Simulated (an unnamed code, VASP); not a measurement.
# Cross-check of Al35PtN36 (Pt_Al) between VASP and the unnamed code, part 2 of 2

One calculation is typed for both programs; each brings its own data sets. How far apart do they land? Of the first pair: The structure shown is the start of the unnamed-code relaxation below; VASP solves that cell, so the two are compared at the walk's first step.

VASP 6.6.1 and the unnamed code.

So far: The structure; the unnamed code: relaxation, r2SCAN.

## (3) VASP: single point, r2SCAN, start cell, pair 1

Level of this step: r2SCAN; plane waves and PAW (Al, N, Pt) (VASP).

The same cell, functional and mesh now go to VASP, with its own data sets.

Lines of VASP's logs that name or quote its potential files are left out.

INCAR reads:

```
SYSTEM = Al35PtN36
PREC = Accurate
ENCUT = 580
EDIFF = 1E-06
NELM = 200
ISMEAR = 0
SIGMA = 0.01
LREAL = Auto
ALGO = All
METAGGA = R2SCAN
LASPH = .TRUE.
NELECT = 296
NBANDS = 200
LORBIT = 11
LWAVE = .FALSE.
LCHARG = .FALSE.
ISIF = 2
ISYM = 0
GGA_COMPAT = .FALSE.
EFERMI = MIDGAP
LMIXTAU = .TRUE.
NCORE = 2
ISEARCH = 1
```

POSCAR reads:

```
Al35PtN36
1.0
    9.3195655359      0.0000000860      0.0000000000
   -4.6597828424      8.0709804634      0.0000000000
    0.0000000000      0.0000000000      9.9564777190
Al N Pt
35 36 1
Direct
    0.2237326777      0.1170306365      0.2490073367
    0.1103909124      0.2183012335      0.4958910309
    0.2232642332      0.1108377086      0.7447075371
    0.1119667560      0.2174381413      0.9986332798
    0.2276949567      0.4496098085      0.2489945812
    0.1097637985      0.5574411945      0.4953252686
    0.2255916318      0.4432745187      0.7463429548
    0.1163106156      0.5569253959      0.9971260199
    0.2256260141      0.7774646475      0.2458535106
    0.1056053726      0.8878171646      0.4979212669
    0.2243876658      0.7832810412      0.7473617890
    0.1073811149      0.8856621600      0.0034032398
    0.5596760449      0.1102745764      0.2470112493
    0.4400555023      0.2231863861      0.4976472744
    0.5499022078      0.1062053064      0.7502571904
    0.4486827569      0.2232188480      0.0031103651
    0.5579083762      0.4496556482      0.2468965501
    0.5536123359      0.4441122078      0.7448709483
    0.4454903632      0.5514307688      0.0019624692
    0.5577145219      0.7801679090      0.2541460014
    0.4392455382      0.8889943415      0.5006254361
    0.5603611771      0.7801970257      0.7464325447
    0.4440052799      0.8863044576      0.0040952516
    0.8872800430      0.1078941930      0.2538934020
    0.7789322525      0.2247098653      0.4950032671
    0.8889136806      0.1139246871      0.7538845776
    0.7740257322      0.2162256421      0.9985568472
    0.8896479325      0.4499720870      0.2508742620
    0.7809390224      0.5594098454      0.5033597364
    0.8945655920      0.4493777354      0.7491565000
    0.7816793590      0.5587292589      0.9958725646
    0.8851527998      0.7771356841      0.2457637198
    0.7782110516      0.8881763456      0.5045351521
    0.8884924464      0.7757349868      0.7448969615
    0.7815512415      0.8871177381      0.9975671397
    0.2231689177      0.1101708751      0.4356150963
    0.1097369176      0.2262142746      0.1882085264
    0.2242044661      0.1079889841      0.9431935937
    0.1172550005      0.2252095638      0.6897589884
    0.2184721697      0.4467475789      0.4412247106
    0.1116941051      0.5554455262      0.1854129595
    0.2273153736      0.4489706049      0.9425754032
    0.1154448495      0.5539843654      0.6896018043
    0.2163801786      0.7766122109      0.4407019353
    0.1125397141      0.8847754028      0.1885389646
    0.2261231644      0.7792478261      0.9442735941
    0.1108029439      0.8923656826      0.6867097173
    0.5495243389      0.1090059574      0.4396301708
    0.4384693401      0.2187255898      0.1891607708
    0.5498283949      0.1075493810      0.9421977596
    0.4389036543      0.2203107752      0.6924957997
    0.5567623027      0.4452876535      0.4354777987
    0.4494887673      0.5568311039      0.1877268300
    0.5581410438      0.4502400877      0.9386486129
    0.4494239177      0.5611634153      0.6897599928
    0.5516104784      0.7724166823      0.4381776491
    0.4483888516      0.8948108590      0.1915502705
    0.5537198111      0.7718889893      0.9415622939
    0.4437967641      0.8933856295      0.6882574534
    0.8871186846      0.1051217913      0.4409754256
    0.7768235584      0.2270419240      0.1905963187
    0.8858249762      0.1133338047      0.9429865927
    0.7754344806      0.2252389213      0.6928965438
    0.8830512333      0.4421898851      0.4388367175
    0.7835883677      0.5591355292      0.1920213206
    0.8931992467      0.4435395352      0.9425905692
    0.7812801146      0.5604315304      0.6874652054
    0.8853094149      0.7778294040      0.4366795289
    0.7750609701      0.8913425037      0.1876348296
    0.8873830406      0.7718454966      0.9399229591
    0.7831095898      0.8933794308      0.6923013534
    0.4438301651      0.5513253293      0.5029908308
```

KPOINTS reads:

```
Points of the shifted mesh
1
Reciprocal
 0.2500000000  0.2500000000  0.2500000000 1
```

Potentials, in the order of the species: Al, N and Pt (PBE family, release 64).

Launch:

```console
mpirun -np 8 vasp_std
```

Numbers of over 12 decimals in the logs are rounded to 6 here.

What it wrote:

```text
[banner, memory and clock lines left out]
running    8 mpi-ranks, on    1 nodes
[...]
|                                                                             |
|               ----> ADVICE to this user running VASP <----                  |
|                                                                             |
|     You enforced a specific xc type in the INCAR file but a different       |
|     [... a line on the potential file left out ...]
|     I HOPE YOU KNOW WHAT YOU ARE DOING!                                     |
|                                                                             |

 LDA part: xc-table for (None), standard interpolation
 POSCAR, INCAR and KPOINTS ok, starting setup
[...]
entering main loop
       N       E                     dE             d eps       ncg     rms           ort
DAV:   1     0.120733873252E+04    0.12073E+04   -0.16844E+05   200   0.158E+03
DAV:   2    -0.724351043804E+03   -0.19317E+04   -0.18562E+04   200   0.304E+02
[...]
SDA:  30    -0.716486961695E+03    0.48058E-08   -0.56154E-04   200   0.920E-04   0.847E-04
 gam= 0.000 g(H,U,f)=  0.898E-04 0.224E-05 0.327E-08 ort(H,U,f) = 0.824E-04 0.224E-05 0.327E-08
 gam= 0.000 trial= 0.230  step=  0.0631 mean=  0.2304
  continued last = 0.068  step=  0.0164 harm=  0.0194 4th-ord=  0.0164
  continued last = 0.030  step=  0.0063 harm=  0.0087 4th-ord=  0.0063
  continued last = 0.013  step=  0.0026 harm=  0.0039 4th-ord=  0.0027 spline=  0.0026
  continued last = 0.006  step=  0.0012 harm=  0.0017 4th-ord=  0.0012 spline=  0.0012
  continued last = 0.003  step=  0.0005 harm=  0.0008 4th-ord=  0.0005 spline=  0.0005
  continued last = 0.001  step=  0.0002 harm=  0.0003 4th-ord=  0.0002 spline=  0.0002
  continued last = 0.001  step=  0.0001 harm=  0.0002 4th-ord=  0.0001 spline=  0.0001
  continued last = 0.000  step=  0.0000 harm=  0.0001 4th-ord=  0.0000 spline=  0.0000
  steps along line     -0.23038E-04   0.23038E-04   0.23038E+00   0.68262E-01   0.30339E-01   0.13484E-01   0.59928E-02   0.26635E-02   0.11838E-02   0.52612E-03   0.23383E-03
  energies along line   0.21202E-08  -0.21202E-08   0.17477E-04   0.47423E-05   0.20623E-05   0.90770E-06   0.40163E-06   0.17798E-06   0.79190E-07   0.35259E-07   0.15571E-07
 final diagonalization occupied
   1 F= -.71648696E+03 E0= -.71648409E+03  d E =-.574650E-02
```

Parts of OUTCAR (step 3):

```text
 POSITION                                       TOTAL-FORCE (eV/Angst)
 -----------------------------------------------------------------------------------
      1.53975      0.94455      2.47924        -0.199862     -1.027015     -0.421595
      0.01156      1.76191      4.93733         0.041538      1.657674      0.259902
      1.56425      0.89457      7.41466        -0.589502      0.182133      1.299163
      0.03027      1.75494      9.94287        -0.349687      1.019794      0.075269
      0.02693      3.62879      2.47911        -0.749239     -0.449591      0.430029
     -1.57460      4.49910      4.93170         0.504733     -0.751209      0.454233
      0.03685      3.57766      7.43095         0.058721      0.643524      0.450607
     -1.51119      4.49493      9.92786        -0.334012     -0.264658      0.218694
     -1.52008      6.27490      2.44784        -0.467423     -0.022116      0.651523
     -3.15284      7.16555      4.95754         0.411603      0.176062     -0.790256
     -1.55872      6.32185      7.44109         0.209294     -0.932905      0.521065
     -3.12625      7.14816      0.03388         0.936308      0.239121     -0.570245
      4.70208      0.89002      2.45936        -1.263514      0.799255      1.016458
      3.06113      1.80133      4.95481         0.486804      0.898386     -0.111589
[...]
-----------------------------------------------------------------------------------
    total drift:                                0.004346      0.007876      0.045179

  FREE ENERGIE OF THE ION-ELECTRON SYSTEM (eV)
  ---------------------------------------------------
  free  energy   TOTEN  =      -716.4869616948 eV

  energy  without entropy=     -716.4812151941  energy(sigma->0) =     -716.48408844
```

The run ends at a pressure of 6.13 GPa, with forces up to 7.9 eV/Å.

## (4) Side by side

Known differences besides the potentials themselves: VASP keeps PBE cores, the unnamed code makes them for the functional; fixed occupations in the unnamed code, narrow Gaussian smearing in VASP; the cutoff is 500 eV in the unnamed code and 580 eV in VASP (PREC = Accurate, projectors in real space). Total energies have different zeros and are not compared.

Forces on 8 of the 72 atoms, those with the largest forces and the largest differences (eV/Å; atoms numbered as in POSCAR):

| atom | unnamed code x, y, z | VASP x, y, z |
| --- | --- | --- |
| Al13 | -1.249, 0.790, 1.026 | -1.264, 0.799, 1.016 |
| Al29 | -1.363, -0.725, -1.713 | -1.352, -0.713, -1.707 |
| Al33 | -1.204, -1.042, -1.137 | -1.199, -1.024, -1.136 |
| N40 | -5.240, -3.452, -2.501 | -5.270, -3.558, -2.496 |
| N52 | 6.204, -3.169, -1.246 | 6.252, -3.152, -1.412 |
| N55 | 0.160, -0.144, 5.479 | 0.055, -0.141, 5.905 |
| N56 | -0.259, 7.827, -1.024 | -0.155, 7.856, -1.093 |
| Pt72 | -0.016, -1.471, 0.935 | -0.044, -1.392, 0.687 |

The forces differ by 40 meV/Å r.m.s., which is 3.5 % of the r.m.s. force of 1.154 eV/Å (both taken over all components). The cell carries a charge of -1 e against a uniform background, so its pressure also hangs on how the neutralising background is counted, and in a defect's cell a gap may be the spacing between its levels.

## (5) the unnamed code: relaxation, r2SCAN

This run makes the geometry at which the two programs are then compared.

The structure compared here is the end of the unnamed-code relaxation.

This is the run of step 2 again, met here at its other cell.

## (6) VASP: single point, r2SCAN, relaxed atoms in a fixed cell, pair 2

The same cell, functional and mesh now go to VASP, with its own data sets.

INCAR: that of step 3 with these lines changed.

```diff
@@ -4,3 +4,3 @@
 EDIFF = 1E-06
-NELM = 200
+NELM = 120
 ISMEAR = 0
@@ -8,3 +8,3 @@
 LREAL = Auto
-ALGO = All
+ALGO = Normal
 METAGGA = R2SCAN
@@ -22,2 +22 @@
 NCORE = 2
-ISEARCH = 1
```

POSCAR reads:

```
Al35PtN36
1.0
    9.3195655422      0.0000000883      0.0000000000
   -4.6597828476      8.0709804676      0.0000000000
    0.0000000000      0.0000000000      9.9564777200
Al N Pt
35 36 1
Direct
    0.2227946112      0.1127829072      0.2488261208
    0.1134897709      0.2236145943      0.5007736409
    0.2238304013      0.1114246879      0.7500993671
    0.1110837280      0.2217002165      0.9973026416
    0.2183226201      0.4463026262      0.2393026288
    0.1069517659      0.5604736932      0.4984470625
    0.2260116857      0.4431969236      0.7474788572
    0.1120296156      0.5575744425      0.9957373638
    0.2233476548      0.7799698709      0.2481178664
    0.1121846993      0.8911530404      0.4984856247
    0.2248357979      0.7787453400      0.7477216652
    0.1125192829      0.8897153147      0.9992538913
    0.5556402890      0.1118092500      0.2519845571
    0.4425880178      0.2249143580      0.5023411311
    0.5571510506      0.1101155378      0.7489623205
    0.4461239019      0.2222299678      0.0008892522
    0.5572460994      0.4475368818      0.2511738980
    0.5620593429      0.4419288236      0.7528786766
    0.4468985721      0.5563336505      0.9977686235
    0.5571879904      0.7812640096      0.2520065962
    0.4472166240      0.8900437498      0.4974882852
    0.5596107729      0.7792870099      0.7465143135
    0.4457043795      0.8893891483      0.9983571882
    0.8897905197      0.1115647070      0.2520803564
    0.7781044452      0.2227993173      0.4978730066
    0.8888304871      0.1106233081      0.7487772385
    0.7788558272      0.2225295944      0.0005917161
    0.8900229167      0.4466295493      0.2506998227
    0.7825066965      0.5615449887      0.5030975385
    0.8917034977      0.4439293480      0.7492083333
    0.7804077271      0.5566999264      0.0004297121
    0.8896513910      0.7797660267      0.2499687680
    0.7760953052      0.8897932307      0.4981867827
    0.8911468049      0.7792558883      0.7497369922
    0.7789348263      0.8895832900      0.9991658943
    0.2214474805      0.1098217841      0.4382564591
    0.1108852154      0.2215586053      0.1863329099
    0.2238899673      0.1117933341      0.9402491471
    0.1099936661      0.2194203722      0.6931124913
    0.1748028445      0.4272118461      0.4212375020
    0.1099628007      0.5600097715      0.1839483683
    0.2231337895      0.4452400318      0.9398400026
    0.1140015248      0.5556748367      0.6896638165
    0.2222560149      0.7808012832      0.4387510260
    0.1119607235      0.8903939310      0.1889930182
    0.2235911557      0.7797158874      0.9376062555
    0.1133199016      0.8894799951      0.6895853230
    0.5540405901      0.1150013926      0.4415545484
    0.4458485042      0.2241576714      0.1908638598
    0.5572059558      0.1118971878      0.9399417374
    0.4461138839      0.2206749080      0.6928929551
    0.5697222387      0.4429150517      0.4426912904
    0.4450160727      0.5568919422      0.1891019814
    0.5586303223      0.4440218302      0.9430115823
    0.4547036414      0.5542195858      0.7054540665
    0.5685132319      0.8033226693      0.4332217155
    0.4443803763      0.8907550125      0.1873768258
    0.5569238130      0.7787736733      0.9387399996
    0.4463501645      0.8885185669      0.6896317721
    0.8902111353      0.1116677132      0.4415752187
    0.7789152890      0.2234994328      0.1912867085
    0.8886169476      0.1115469625      0.9392851256
    0.7791601125      0.2224533428      0.6896145291
    0.8857868041      0.4474173535      0.4406833600
    0.7792372790      0.5574530983      0.1901681418
    0.8894467790      0.4442856103      0.9392918387
    0.7831682436      0.5570248477      0.6927153923
    0.8909754306      0.7808776569      0.4404545615
    0.7800205701      0.8902281268      0.1878708490
    0.8905261585      0.7787741994      0.9399362323
    0.7808631678      0.8895386561      0.6901100921
    0.3954685491      0.5050791249      0.5025675769
```

KPOINTS is that of step 3.

Launch:

```console
mpirun -np 8 vasp_std
```

What it wrote:

```text
[banner, memory and clock lines left out]
running    8 mpi-ranks, on    1 nodes
[...]
[... a notice as in an earlier step ...]

 LDA part: xc-table for (None), standard interpolation
 POSCAR, INCAR and KPOINTS ok, starting setup
[...]
entering main loop
       N       E                     dE             d eps       ncg     rms          rms(c)
DAV:   1     0.120591435616E+04    0.12059E+04   -0.15395E+05   400   0.153E+03
DAV:   2    -0.726757386218E+03   -0.19327E+04   -0.18508E+04   496   0.305E+02
DAV:   3    -0.881365454530E+03   -0.15461E+03   -0.15328E+03   488   0.943E+01
DAV:   4    -0.883911246559E+03   -0.25458E+01   -0.25356E+01   480   0.124E+01
DAV:   5    -0.883960160994E+03   -0.48914E-01   -0.48864E-01   488   0.163E+00BRMIX: very serious problems
 the old and the new charge density differ
 old charge density:   295.00000 new  296.00000
    0.576E+01
DAV:   6    -0.750450456674E+03    0.13351E+03   -0.32943E+02   464   0.368E+01    0.314E+01
DAV:   7    -0.722448990752E+03    0.28001E+02   -0.28546E+01   464   0.174E+01    0.152E+01
DAV:   8    -0.723945419710E+03   -0.14964E+01   -0.37089E+00   424   0.688E+00    0.874E+00
DAV:   9    -0.717396692994E+03    0.65487E+01   -0.37056E+00   416   0.551E+00    0.131E+00
[...]
DAV:  21    -0.721530845432E+03   -0.26097E-05   -0.15495E-06   288   0.508E-03    0.186E-03
DAV:  22    -0.721530846723E+03   -0.12910E-05   -0.30268E-07   248   0.204E-03    0.142E-03
DAV:  23    -0.721530846378E+03    0.34503E-06   -0.11417E-07   248   0.121E-03
   1 F= -.72153085E+03 E0= -.72153085E+03  d E =0.000000E+00
```

From OUTCAR (step 6):

```text
 POSITION                                       TOTAL-FORCE (eV/Angst)
 -----------------------------------------------------------------------------------
      1.55081      0.91027      2.47743        -0.000823     -0.002229     -0.006637
      0.01568      1.80479      4.98594         0.006916      0.015589      0.008782
      1.56679      0.89931      7.46835        -0.003243      0.005513     -0.004999
      0.00218      1.78934      9.92962         0.000207      0.001798      0.005554
     -0.04500      3.60210      2.38261        -0.006077      0.000264      0.005819
     -1.61494      4.52357      4.96278         0.006439      0.000202     -0.009464
      0.04113      3.57703      7.44226         0.000994     -0.002195      0.002626
     -1.55411      4.50017      9.91404         0.000490      0.001768      0.015278
     -1.55299      6.29512      2.47038        -0.001594     -0.002627     -0.001377
     -3.10707      7.19248      4.96316         0.003036     -0.001698     -0.006263
     -1.53341      6.28524      7.44467         0.002173     -0.006289      0.011799
     -3.09725      7.18087      9.94905         0.001859     -0.002055     -0.008438
      4.65732      0.90241      2.50888         0.001929     -0.004968      0.003506
      3.07668      1.81528      5.00155        -0.002302      0.009282      0.008487
[...]
-----------------------------------------------------------------------------------
    total drift:                                0.012970     -0.002625     -0.082920

  FREE ENERGIE OF THE ION-ELECTRON SYSTEM (eV)
  ---------------------------------------------------
  free  energy   TOTEN  =      -721.5308463781 eV

  energy  without entropy=     -721.5308463781  energy(sigma->0) =     -721.53084638
```

The run ends at a pressure of 4.36 GPa, with forces up to 0.083 eV/Å.

## (7) Side by side

Both answers:

```csv
quantity,unnamed code,VASP,difference
gap on the k mesh (eV),0.699,0.665,+0.033
```

The largest component of a force difference here is 73 meV/Å. A gap on the mesh is an upper bound, since the band edges may lie between its points; neither run holds spin-orbit coupling, which can move the band edges of a compound of Pt. The cell carries a charge of -1 e against a uniform background, so its pressure also hangs on how the neutralising background is counted, and in a defect's cell a gap may be the spacing between its levels.

## (8) Outcome

```yaml
r_m_s_force_difference_single_point_r2scan_start_cell_pair_1: 3.5 % of the r.m.s. force
difference_in_gap_on_the_k_mesh_single_point_r2scan_relaxed_atoms_in_a_fixed_cell_pair_2: 0.033 eV
r_m_s_force_difference_single_point_r2scan_relaxed_atoms_in_a_fixed_cell_pair_2: 9.2 meV/Å
```

The r.m.s. force difference is 3.5 % of the r.m.s. force (single point, r2SCAN, start cell, pair 1), beyond the 3 % picked in this series as the mark of a large difference. The data sets hold unlike numbers of valence electrons (304 in the unnamed code and 296 in VASP), so part of the differences may come from the potentials. What causes the difference of the single point, r2SCAN, start cell, pair 1 pair stays open here. VASP runs on this material, other cells and data sets included, that failed, at least at their first try: single point, r2SCAN (not converged). How closely two codes agree says nothing of how well the functional describes the real material.

[Lines on the potential files, build, host, timing and source positions are cut from VASP's logs without a mark.]

[Logs are printed without paths, hosts, clocks, repeated set-up lines and the standing remarks that a program may print on its own settings, such as how far it seeks lower states.]

[Hosts, paths, dates, database ids (printed as entryN), source tags and the programs' standing remarks are cut or masked in the printed files.]

[VASP runs that did not converge can be left out without a line of their own.]
